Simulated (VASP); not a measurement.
Crystal: Ir.

```
Ir
1.0
     2.71486    0.00000    0.00000
    -1.35743    2.35114    0.00000
     0.00000    0.00000    8.86674
Ir
4
Direct
  0.00000 0.00000 0.00000
  0.00000 0.00000 0.50000
  0.33333 0.66667 0.25000
  0.66667 0.33333 0.75000
```

```yaml
Program: VASP 6.6.1
Task: relaxation of cell and atoms
Functional: BLYP
Potentials_or_basis: VASP PAW PBE potentials, release 64 (Ir)
Cutoff: 600 eV
k_mesh: 13 × 13 × 4
Occupations: fermi-dirac, width 0.1 eV
Spin: no spin polarisation
```

At the start: pressure 30.9 GPa; volume 14.15 Å³/atom.

Problem. Where does the relaxation end?

Solution. Over 5 steps the energy falls by 111.7 meV/atom and the volume is 15.42 Å³/atom (+9.0 %); space group P6_3/mmc (No. 194, to 0.05 Å).

The path:
```tsv
step	energy change (eV)	largest force (eV/Å)	pressure (GPa)	volume (Å³)
1	0.0000	0.0000	30.90	56.60
2	2.8346	0.0000	-37.81	82.02
3	-0.4395	0.0000	-3.17	62.38
4	-0.4465	0.0000	-0.47	61.78
5	-0.4466	0.0000	0.01	61.67
```

Final structure:
```
Ir
1.0
     2.79337    0.00000    0.00000
    -1.39668    2.41913    0.00000
     0.00000    0.00000    9.12623
Ir
4
Direct
  0.00000 0.00000 0.00000
  0.00000 0.00000 0.50000
  0.33333 0.66667 0.25000
  0.66667 0.33333 0.75000
```

Caveat: the PAW data sets were made with another functional, which shifts forces and pressure a little.

Time and hardware: the BLYP cell relaxation behind this (4 atoms in its input) needed 3.6 min on one MPI rank of Intel Xeon 6975P-C (Granite Rapids). Command: `mpirun -np 1 vasp_std > vasp.out`. The host was shared, so the time is rough.

Refining the calculation:

The output of the VASP run above holds a warning:

```
Your highest band is occupied at some k-points! Unless you are
performing a calculation for an insulator or semiconductor, without
unoccupied bands, you have included TOO FEW BANDS!! Please increase
the parameter NBANDS in file INCAR to ensure that the highest band
is unoccupied at all k-points. It is always recommended to include
a few unoccupied bands to accelerate the convergence of
molecular-dynamics runs (even for insulators or semiconductors),
since the presence of unoccupied bands improves wavefunction
prediction and helps to suppress 'band-crossings'.
```

With 22 bands the highest one wasn't always empty. A run without an empty band can't tell whether further states should be occupied, and if they should, its results are off.

So the calculation was run again with this line in the INCAR, all else as before:

```
NBANDS = 31
```

The warning no longer appears.

|  | first run | second run |
| --- | --- | --- |
| relaxed volume per atom (Å³) | 15.42 | 15.42 |
| relaxed length of the first cell vector (Å) | 2.793 | 2.793 |
| relaxed length of the third cell vector (Å) | 9.126 | 9.126 |

Here the values hardly move, which could only be known by checking.

Both runs used VASP 6.6.1, the later one in a build with local bug fixes. The second took 5.4 min on one core of an Intel Xeon 6975P-C, on a shared host.
